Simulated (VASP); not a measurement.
# Ru (P6_3/mmc) in VASP: notebook

Ru is run at these levels: LDA; tasks: vibrations by perturbation theory, elastic constants.

All numbers are computed with VASP 6.6.1; they aren't measurements. Logs are shortened: lines on timing, memory, paths and dates and some standing lists are left out, and cuts for length are marked.

### 1 The cell of the first run

The structure is hexagonal, space group P6_3/mmc (No. 194). Conventional cell: a = 2.663 Å, b = 2.663 Å, c = 4.209 Å, α = 90.00°, β = 90.00°, γ = 120.00°. Ru (site symmetry -6m2) has 12 Ru at 2.61 to 2.66 Å within 3.4 Å.

### 2 Vibrations by perturbation theory, LDA

INCAR

```
PREC = Accurate
ENCUT = 520
EDIFF = 1E-8
ISMEAR = -1
SIGMA = 0.15
LREAL = F
LASPH = T
NELM = 80
ALGO = Fast
ISIF = 2
LWAVE = F
LCHARG = F
GGA = CA
NBANDS = 21
IBRION = 8
NSW = 1
```

KPOINTS

```
regular mesh
0
Gamma
  18 18 10
```

POSCAR

```
Ru
1.0
    2.6634364002      0.0000000000      0.0000000000
   -1.3317182001      2.3066035839      0.0000000000
    0.0000000000      0.0000000000      4.2093007244
Ru
2
Direct
    0.3333333333      0.6666666667      0.2500000000
    0.6666666667      0.3333333333      0.7500000000
```

Potentials or basis: VASP PAW LDA potentials, release 64 (Ru_pv).

Run with:

```console
$ cat potpaw_LDA.64/Ru_pv/POTCAR > POTCAR
$ mpirun -np 1 vasp_std > vasp.out
```

OUTCAR:

```text
PREC = Accurate
   ENCUT = 520
   EDIFF = 1E-8
   ISMEAR = -1
   LREAL = F
   LASPH = T
   NELM = 80
   ISIF = 2
   GGA = CA
   IBRION = 8
   NSW = 1

 ion  position               nearest neighbor table
   1  0.333  0.667  0.250-   2 2.61   2 2.61   2 2.61   2 2.61   2 2.61   2 2.61
   2  0.667  0.333  0.750-   1 2.61   1 2.61   1 2.61   1 2.61   1 2.61   1 2.61

  LATTYP: Found a hexagonal cell.
 ALAT       =     2.6634364002
 C/A-ratio  =     1.5804021917

  Lattice vectors:

 A1 = (   2.6634364002,   0.0000000000,   0.0000000000)
 A2 = (  -1.3317182001,   2.3066035839,   0.0000000000)
 A3 = (   0.0000000000,   0.0000000000,   4.2093007244)

Analysis of symmetry for initial positions (statically):
=====================================================================
 Subroutine PRICEL returns:
 Original cell was already a primitive cell.

 Routine SETGRP: Setting up the symmetry group for a
 hexagonal supercell.

 Subroutine GETGRP returns: Found 24 space group operations
 (whereof 12 operations were pure point group operations)
 out of a pool of 24 trial point group operations.

The static configuration has the point symmetry D_3d.
 The point group associated with its full space group is D_6h.

Analysis of symmetry for dynamics (positions and initial velocities):
=====================================================================
 Subroutine PRICEL returns:
 Original cell was already a primitive cell.

 Routine SETGRP: Setting up the symmetry group for a
 hexagonal supercell.

 Subroutine GETGRP returns: Found 24 space group operations
 (whereof 12 operations were pure point group operations)
 out of a pool of 24 trial point group operations.

The dynamic configuration has the point symmetry D_3d.
 The point group associated with its full space group is D_6h.

 Subroutine INISYM returns: Found 24 space group operations
 (whereof 12 operations are pure point group operations),
 and found     1 'primitive' translations

----------------------------------------------------------------------------------------

                                     Primitive cell

  volume of cell :      25.8598

  direct lattice vectors                    reciprocal lattice vectors
     2.663436400  0.000000000  0.000000000     0.375454807  0.216768934  0.000000000
    -1.331718200  2.306603584  0.000000000     0.000000000  0.433537868  0.000000000
     0.000000000  0.000000000  4.209300724     0.000000000  0.000000000  0.237569151

  length of vectors
     2.663436400  2.663436400  4.209300724     0.433537868  0.433537868  0.237569151

  position of ions in fractional coordinates (direct lattice)
     0.333333333  0.666666667  0.250000000
     0.666666667  0.333333333  0.750000000

  ion indices of the primitive-cell ions
   primitive index   ion index
                 1           1
                 2           2

----------------------------------------------------------------------------------------

 KPOINTS: regular mesh

Automatic generation of k-mesh.
 Grid dimensions read from file:
 generate k-points for:   18   18   10

 Generating k-lattice:

  Cartesian coordinates                     Fractional coordinates (reciprocal lattice)
     0.020858600  0.012042719  0.000000000     0.055555556 -0.000000000  0.000000000
     0.000000000  0.024085437  0.000000000     0.000000000  0.055555556  0.000000000
     0.000000000  0.000000000  0.023756915     0.000000000  0.000000000  0.100000000

  Length of vectors
     0.024085437  0.024085437  0.023756915

  Shift w.r.t. Gamma in fractional coordinates (k-lattice)
     0.000000000  0.000000000  0.000000000

[... 78 lines left out ...]
   IVDW    =     0    specifies the selected vdW correction
   LEPSILON=     F    determine dielectric tensor
   LRPA    =     F    only Hartree local field effects (RPA)
 non-spin polarized calculation
 RMM-DIIS sequential band-by-band and
  energy-cutoff  :      520.00
  volume of cell :       25.86
 maximum number of plane-waves:       714
 NGX is ok and might be reduce to    20
   NGX =  9   NGY =  9   NGZ = 15

--------------------------------------- Ionic step        1  -------------------------------------------

 number of electron      27.9999991 magnetization

 Free energy of the ion-electron system (eV)
  ---------------------------------------------------
  ext. energy  EPLUGINS =         0.00000000
  ---------------------------------------------------
  free energy    TOTEN  =       -21.44063321 eV

  energy without entropy =      -21.32592677  energy(sigma->0) =      -21.38327999

 E-fermi :  13.6312     XC(G=0): -14.6818

 val. band max:       13.6298694153   @ k =   0.2222   0.1111   0.1000
 cond. band min:      13.6313139128   @ k =   0.4444   0.1111   0.5000
 fundamental gap:      0.0014444975
 Fermi energy:        13.6312292828

 k-point     1 :       0.0000    0.0000    0.0000
  band No.  band energies     occupation
      1     -30.0457      2.00000
      2     -28.9297      2.00000
      3     -28.9297      2.00000
      4     -28.7274      2.00000
      5     -28.7274      2.00000
      6     -28.6780      2.00000
[... 565 lines left out ...]
     20      25.9439      0.00000
     21      26.2561      0.00000

 [... further k-points ...]

------------------------ aborting loop because EDIFF is reached ----------------------------------------

  FORCE on cell =-STRESS in cart. coord.  units (eV):
  Direction    XX          YY          ZZ          XY          YZ          ZX
  --------------------------------------------------------------------------------------
  -------------------------------------------------------------------------------------
  Total        0.9727783      0.9727783      0.9912675      0.0000000      0.0000000      0.0000000
  in kB       60.2697236     60.2697236     61.4152461      0.0000000      0.0000000      0.0000000
  external PRESSURE =      60.6515645 kB  Pullay stress =       0.0000000 kB

 VOLUME and BASIS-vectors are now :
 -----------------------------------------------------------------------------
  energy-cutoff  :      520.00
  volume of cell :       25.86
      direct lattice vectors                 reciprocal lattice vectors
     2.663436400  0.000000000  0.000000000     0.375454807  0.216768934  0.000000000
    -1.331718200  2.306603584  0.000000000     0.000000000  0.433537868  0.000000000
     0.000000000  0.000000000  4.209300724     0.000000000  0.000000000  0.237569151

 POSITION                                       TOTAL-FORCE (eV/Angst)
 -----------------------------------------------------------------------------------
     -0.00000      1.53774      1.05233         0.000000     -0.000000      0.000000
      1.33172      0.76887      3.15698        -0.000000      0.000000      0.000000
 -----------------------------------------------------------------------------------
    total drift:                               -0.000000      0.000000     -0.000000

  FREE ENERGIE OF THE ION-ELECTRON SYSTEM (eV)
  ---------------------------------------------------
  free  energy   TOTEN  =       -21.4406332058 eV

  energy  without entropy=      -21.3259267674  energy(sigma->0) =      -21.38327999

[... ionic steps 2 to 3 ...]

--------------------------------------- Ionic step        4  -------------------------------------------

------------------------ aborting loop because EDIFF is reached ----------------------------------------

[... ionic steps 5 to 5 ...]

--------------------------------------- Ionic step        6  -------------------------------------------

 Free energy of the ion-electron system (eV)
  ---------------------------------------------------
  ---------------------------------------------------
  free energy    TOTEN  =        -0.73460607 eV

  energy without entropy =       -0.73460607

------------------------ aborting loop because EDIFF is reached ----------------------------------------

 INTERNAL STRAIN TENSOR  FOR ION    1  DIRECTION 3   (eV/Angst):
 -----------------------------------------------------------------------------
    -0.06316  0.00000 -0.00000
     0.00000 -0.06316 -0.00000
     0.00000  0.00000  0.13352

 INTERNAL STRAIN TENSOR FOR ION    2 for displacements in x,y,z  (eV/Angst):
          X           Y           Z          XY          YZ          ZX
  --------------------------------------------------------------------------------
  x     0.00000     0.00000     0.00000     3.42118     0.00000     0.00000
  y     3.42118    -3.42118     0.00000     0.00000     0.00000     0.00000
  z     0.00000     0.00000     0.00000     0.00000    -0.00000     0.00000

 SECOND DERIVATIVES (NOT SYMMETRIZED)
 ------------------------------------
               1X          1Y          1Z          2X          2Y          2Z
  1X    -8.059853    0.000000    0.000000    8.059853    0.000000    0.000000
  1Y     0.000000   -8.059853    0.000000    0.000000    8.059853    0.000000
  1Z     0.000000    0.000000  -14.804152    0.000000    0.000000   14.804152
  2X     8.059853    0.000000    0.000000   -8.059853    0.000000    0.000000
  2Y     0.000000    8.059853    0.000000    0.000000   -8.059853    0.000000
  2Z     0.000000    0.000000   14.804152    0.000000    0.000000  -14.804152

 Eigenvectors and eigenvalues of the dynamical matrix
 ----------------------------------------------------

   1 f  =    8.461481 THz    53.165050 2PiTHz  282.244609 cm-1    34.993856 meV
             X         Y         Z           dx          dy          dz
     -0.000000  1.537736  1.052325     0.000000    0.000000    0.707107
      1.331718  0.768868  3.156976     0.000000   -0.000000   -0.707107
[... 16 lines left out ...]
   5 f  =    0.000000 THz     0.000000 2PiTHz    0.000001 cm-1     0.000000 meV
             X         Y         Z           dx          dy          dz
     -0.000000  1.537736  1.052325     0.000000   -0.017480   -0.706891
      1.331718  0.768868  3.156976     0.000000   -0.017480   -0.706891

   6 f/i=    0.000000 THz     0.000001 2PiTHz    0.000003 cm-1     0.000000 meV
             X         Y         Z           dx          dy          dz
     -0.000000  1.537736  1.052325     0.000000   -0.706891    0.017480
      1.331718  0.768868  3.156976     0.000000   -0.706891    0.017480

--------------------------------------------------------------------------------------------------------

 ELASTIC MODULI CONTR FROM IONIC RELAXATION (kBar)
 Direction    XX          YY          ZZ          XY          YZ          ZX
 --------------------------------------------------------------------------------
 XX         -89.9727     89.9727     -0.0000      0.0000      0.0000     -0.0000
 YY          89.9727    -89.9727      0.0000      0.0000      0.0000     -0.0000
 ZZ          -0.0000      0.0000     -0.0000      0.0000      0.0000      0.0000
 XY           0.0000      0.0000      0.0000    -89.9727      0.0000      0.0000
 YZ           0.0000      0.0000      0.0000      0.0000     -0.0000      0.0000
 ZX          -0.0000     -0.0000      0.0000      0.0000      0.0000     -0.0000
 --------------------------------------------------------------------------------
```

Wall time 11 min (1 thread of Intel Xeon Platinum 8488C (Sapphire Rapids), shared host); peak memory 0.95 GiB.

Results:

```
Highest phonon frequency at Γ : 282 cm⁻¹
```

Phonon frequencies in cm⁻¹ (negative: imaginary):
| q point | frequencies |
| --- | --- |
| (0.000, 0.000, 0.000) | 0 0 0 208 208 282 |

Caveat: the cell stands under pressure or tension, which shifts response properties.

### 3 Vibrations by perturbation theory, LDA

This run uses another cell than the first one, of 13.10 Å³/atom.

INCAR

```
SYSTEM = Ru
PREC = Accurate
ENCUT = 520
EDIFF = 1E-8
ISMEAR = -1
SIGMA = 0.15
LREAL = .False.
LASPH = .True.
NELM = 80
ALGO = Normal
ISIF = 2
LWAVE = .False.
LCHARG = .False.
IBRION = 8
NSW = 1
```

KPOINTS

```
regular mesh
0
Gamma
  18 18 10
  0 0 0
```

POSCAR

```
Ru
1.0
    2.6758287781      0.0000000000      0.0000000000
   -1.3379143890      2.3173356980      0.0000000000
    0.0000000000      0.0000000000      4.2263838640
Ru
2
Direct
    0.3333333333      0.6666666667      0.2500000000
    0.6666666667      0.3333333333      0.7500000000
```

Potentials or basis: VASP PAW LDA potentials, release 64 (Ru_pv).

Run with:

```console
$ cat potpaw_LDA.64/Ru_pv/POTCAR > POTCAR
$ mpirun -np 1 vasp_std > vasp.out
```

OUTCAR:

```text
SYSTEM = Ru
   PREC = Accurate
   ENCUT = 520
   EDIFF = 1E-8
   ISMEAR = -1
   LREAL = .False.
   LASPH = .True.
   NELM = 80
   ISIF = 2
   IBRION = 8
   NSW = 1

 ion  position               nearest neighbor table
   1  0.333  0.667  0.250-   2 2.62   2 2.62   2 2.62   2 2.62   2 2.62   2 2.62
   2  0.667  0.333  0.750-   1 2.62   1 2.62   1 2.62   1 2.62   1 2.62   1 2.62

  LATTYP: Found a hexagonal cell.
 ALAT       =     2.6758287781
 C/A-ratio  =     1.5794672285

  Lattice vectors:

 A1 = (   2.6758287781,   0.0000000000,   0.0000000000)
 A2 = (  -1.3379143890,   2.3173356980,   0.0000000000)
 A3 = (   0.0000000000,   0.0000000000,   4.2263838640)

Analysis of symmetry for initial positions (statically):
=====================================================================
 Subroutine PRICEL returns:
 Original cell was already a primitive cell.

 Routine SETGRP: Setting up the symmetry group for a
 hexagonal supercell.

 Subroutine GETGRP returns: Found 24 space group operations
 (whereof 12 operations were pure point group operations)
 out of a pool of 24 trial point group operations.

The static configuration has the point symmetry D_3d.
 The point group associated with its full space group is D_6h.

Analysis of symmetry for dynamics (positions and initial velocities):
=====================================================================
 Subroutine PRICEL returns:
 Original cell was already a primitive cell.

 Routine SETGRP: Setting up the symmetry group for a
 hexagonal supercell.

 Subroutine GETGRP returns: Found 24 space group operations
[... 702 lines left out ...]

------------------------ aborting loop because EDIFF is reached ----------------------------------------

[... ionic steps 5 to 5 ...]

--------------------------------------- Ionic step        6  -------------------------------------------

 Free energy of the ion-electron system (eV)
  ---------------------------------------------------
  ---------------------------------------------------
  free energy    TOTEN  =        -0.73403660 eV

  energy without entropy =       -0.73403660

------------------------ aborting loop because EDIFF is reached ----------------------------------------

 INTERNAL STRAIN TENSOR  FOR ION    1  DIRECTION 3   (eV/Angst):
 -----------------------------------------------------------------------------
    -0.06257 -0.00000  0.00000
    -0.00000 -0.06257 -0.00000
     0.00000  0.00000  0.13214

 INTERNAL STRAIN TENSOR FOR ION    2 for displacements in x,y,z  (eV/Angst):
          X           Y           Z          XY          YZ          ZX
  --------------------------------------------------------------------------------
  x     0.00000    -0.00000    -0.00000     3.15554     0.00000     0.00000
  y     3.15554    -3.15554     0.00000    -0.00000     0.00000     0.00000
  z     0.00000     0.00000    -0.00000    -0.00000     0.00000     0.00000

 SECOND DERIVATIVES (NOT SYMMETRIZED)
 ------------------------------------
               1X          1Y          1Z          2X          2Y          2Z
  1X    -7.747008   -0.000000    0.000000    7.747008    0.000000    0.000000
  1Y    -0.000000   -7.747008    0.000000    0.000000    7.747008    0.000000
  1Z     0.000000    0.000000  -13.756072   -0.000000    0.000000   13.756072
  2X     7.747008    0.000000    0.000000   -7.747008   -0.000000    0.000000
  2Y     0.000000    7.747008    0.000000   -0.000000   -7.747008    0.000000
  2Z    -0.000000    0.000000   13.756072    0.000000    0.000000  -13.756072

 Eigenvectors and eigenvalues of the dynamical matrix
 ----------------------------------------------------

   1 f  =    8.156462 THz    51.248561 2PiTHz  272.070279 cm-1    33.732400 meV
             X         Y         Z           dx          dy          dz
     -0.000000  1.544890  1.056596     0.000000    0.000000   -0.707107
      1.337914  0.772445  3.169788    -0.000000   -0.000000    0.707107
[... 11 lines left out ...]
   4 f  =    0.000000 THz     0.000000 2PiTHz    0.000001 cm-1     0.000000 meV
             X         Y         Z           dx          dy          dz
     -0.000000  1.544890  1.056596     0.063974    0.182220    0.680223
      1.337914  0.772445  3.169788     0.063974    0.182220    0.680223

   5 f/i=    0.000000 THz     0.000000 2PiTHz    0.000002 cm-1     0.000000 meV
             X         Y         Z           dx          dy          dz
     -0.000000  1.544890  1.056596     0.677686    0.169749   -0.109208
      1.337914  0.772445  3.169788     0.677686    0.169749   -0.109208

   6 f/i=    0.000000 THz     0.000001 2PiTHz    0.000003 cm-1     0.000000 meV
             X         Y         Z           dx          dy          dz
     -0.000000  1.544890  1.056596    -0.191438    0.661801   -0.159281
      1.337914  0.772445  3.169788    -0.191438    0.661801   -0.159281

--------------------------------------------------------------------------------------------------------

 ELASTIC MODULI CONTR FROM IONIC RELAXATION (kBar)
 Direction    XX          YY          ZZ          XY          YZ          ZX
 --------------------------------------------------------------------------------
 XX         -78.5794     78.5794      0.0000     -0.0000      0.0000     -0.0000
 YY          78.5794    -78.5794     -0.0000     -0.0000      0.0000     -0.0000
 ZZ           0.0000     -0.0000     -0.0000      0.0000      0.0000      0.0000
 XY          -0.0000     -0.0000      0.0000    -78.5794      0.0000      0.0000
 YZ           0.0000      0.0000      0.0000      0.0000      0.0000      0.0000
 ZX          -0.0000     -0.0000      0.0000      0.0000      0.0000     -0.0000
 --------------------------------------------------------------------------------
```

OSZICAR:

```text
N       E                     dE             d eps       ncg     rms          rms(c)
DAV:   1     0.284935847634E+03    0.28494E+03   -0.18069E+04  8000   0.174E+03
DAV:   2    -0.160374440115E+02   -0.30097E+03   -0.29499E+03  8444   0.499E+02
DAV:   3    -0.228242471823E+02   -0.67868E+01   -0.66110E+01  8394   0.807E+01
DAV:   4    -0.228939548954E+02   -0.69708E-01   -0.68218E-01  9940   0.713E+00
[... 61 lines left out ...]
RMM:  21    -0.734036613005E+00    0.41730E-08   -0.44978E-07 13618   0.573E-05    0.286E-06
RMM:  22    -0.734036615618E+00   -0.26124E-08   -0.33557E-07 17920   0.545E-05    0.149E-06
RMM:  23    -0.734036608236E+00    0.73815E-08   -0.20400E-07  9494   0.512E-05    0.114E-06
RMM:  24    -0.734036606722E+00    0.15141E-08   -0.16521E-07 10007   0.497E-05    0.112E-06
RMM:  25    -0.734036601968E+00    0.47541E-08   -0.98043E-08  8526   0.486E-05    0.110E-06
 Linear response finished
```

It took 10 min on 1 thread of Intel Xeon Platinum 8488C (Sapphire Rapids), shared host; peak memory 0.87 GiB.

Results:

```
Highest phonon frequency at Γ : 272 cm⁻¹
```

Phonon frequencies in cm⁻¹ (negative: imaginary):
```csv
q point,frequencies
"(0.000, 0.000, 0.000)",0 0 0 204 204 272
```

[end of part 1 of 3]

A closer look at the VASP input:

There is a warning in the output of one of the VASP runs behind these results (Ru, LDA, 18×18×10 mesh):

```
Your highest band is occupied at some k-points! Unless you are
performing a calculation for an insulator or semiconductor, without
unoccupied bands, you have included TOO FEW BANDS!! Please increase
the parameter NBANDS in file INCAR to ensure that the highest band
is unoccupied at all k-points. It is always recommended to include
a few unoccupied bands to accelerate the convergence of
molecular-dynamics runs (even for insulators or semiconductors),
since the presence of unoccupied bands improves wavefunction
prediction and helps to suppress 'band-crossings'.
```

With 18 bands the highest one wasn't always empty. A run without an empty band can't tell whether further states should be occupied, and if they should, its results are off.

So the calculation was run again with this line in the INCAR, and nothing else changed:

```
NBANDS = 26
```

The warning no longer appears.

|  | first run | second run |
| --- | --- | --- |
| highest mode of the calculated cell (cm⁻¹) | 272 | 272 |

Here the values hardly move, which could only be known by checking.

Both runs used VASP 6.6.1, the later one in a build with local bug fixes. The second took 7.0 min on one core of an Intel Xeon 6975P-C, on a shared host.
